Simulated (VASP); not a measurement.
Si5Ge:

```xyz
6
Lattice="2.8212 0.0000 0.0000 -1.4106 2.4432 0.0000 0.0000 0.0000 13.8209" Properties=species:S:1:pos:R:3 pbc="T T T"
Si    1.4106    0.8144    9.2140
Si    0.0000    1.6288   11.5174
Si    1.4106    0.8144    2.3035
Si    0.0000    1.6288    4.6070
Si    0.0000    0.0000    6.9105
Ge    0.0000    0.0000    0.0000
```

* Program: VASP 6.6.1
* Task: relaxation of cell and atoms
* Functional: PBE
* Potentials or basis: VASP PAW PBE potentials, release 64 (Si, Ge_d)
* Cutoff: 600 eV
* k mesh: 6 × 6 × 2
* Occupations: gaussian, width 0.1 eV
* Spin: no spin polarisation

At the start: pressure -3.1 GPa; volume 15.88 Å³/atom.

Task: How do energy, volume and symmetry change on relaxing?

Result: Over 26 steps the energy falls by 126.1 meV/atom and the volume is 15.70 Å³/atom (-1.1 %); space group P-3m1 (No. 164, to 0.05 Å).

Step by step:
```tsv
step	energy change (eV)	largest force (eV/Å)	pressure (GPa)	volume (Å³)
1	0.0000	0.6591	-3.08	95.26
2	-0.0905	0.6775	-0.14	91.11
3	-0.1018	0.6322	1.57	89.33
4	-0.1666	0.4973	1.67	89.33
5	-0.3816	0.4384	3.35	89.30
6	-0.2295	1.8138	10.44	89.12
7	-0.4549	0.3274	4.76	89.27
8	-0.5026	0.3226	3.99	90.42
9	-0.5983	0.4152	2.28	93.18
10	-0.5976	0.9955	-0.26	98.77
11	-0.6397	0.6648	1.06	95.60
12	-0.6427	0.7696	0.72	96.39
13	-0.6804	0.5995	-0.14	97.03
14	-0.7162	0.2378	-1.58	98.35
15	-0.7167	0.1892	-1.79	98.53
16	-0.7335	0.1495	-1.02	97.21
17	-0.7402	0.1238	0.24	95.37
18	-0.7405	0.1276	0.06	95.67
19	-0.7420	0.0865	-0.03	95.65
20	-0.7424	0.0815	-0.10	95.62
21	-0.7436	0.0765	-0.09	95.54
22	-0.7469	0.0623	-0.07	95.29
23	-0.7522	0.0556	0.03	94.79
24	-0.7550	0.0484	0.52	93.78
25	-0.7555	0.0518	0.44	94.04
26	-0.7565	0.0122	0.16	94.18
```

Final structure:
```xyz
6
Lattice="2.9582 0.0000 0.0000 -1.4791 2.5618 0.0000 0.0000 0.0000 12.4277" Properties=species:S:1:pos:R:3 pbc="T T T"
Si    1.4791    0.8539    8.1753
Si    0.0000    1.7079   10.0531
Si    1.4791    0.8539    2.3746
Si    0.0000    1.7079    4.2524
Si    0.0000    0.0000    6.2138
Ge    0.0000    0.0000    0.0000
```

Caveat: the k points lie up to 0.41 Å⁻¹ apart in the final cell.

The PBE cell relaxation behind this (6 atoms in its input) took 12 min on one MPI rank of Intel Xeon 6975P-C (Granite Rapids). Launch command: `mpirun -np 1 vasp_std > vasp.out`. The host was shared with other jobs, which can slow a run.

A closer look at the VASP input:

There is a warning in the output of the VASP run above:

```
Your highest band is occupied at some k-points! Unless you are
performing a calculation for an insulator or semiconductor, without
unoccupied bands, you have included TOO FEW BANDS!! Please increase
the parameter NBANDS in file INCAR to ensure that the highest band
is unoccupied at all k-points. It is always recommended to include
a few unoccupied bands to accelerate the convergence of
molecular-dynamics runs (even for insulators or semiconductors),
since the presence of unoccupied bands improves wavefunction
prediction and helps to suppress 'band-crossings'.
```

With 21 bands the highest one wasn't always empty. A run without an empty band can't tell whether further states should be occupied, and if they should, its results are off.

So the calculation was run again with this line in the INCAR, and nothing else changed:

```
NBANDS = 30
```

The warning no longer appears.

|  | first run | second run |
| --- | --- | --- |
| relaxed volume per atom (Å³) | 15.70 | 15.70 |
| relaxed length of the first cell vector (Å) | 2.958 | 2.958 |
| relaxed length of the third cell vector (Å) | 12.428 | 12.432 |

Here the values hardly move, which could only be known by checking.

Both runs used VASP 6.6.1, the later one in a build with local bug fixes. The second took 15 min on one core of an Intel Xeon Platinum 8375C, on a shared host.
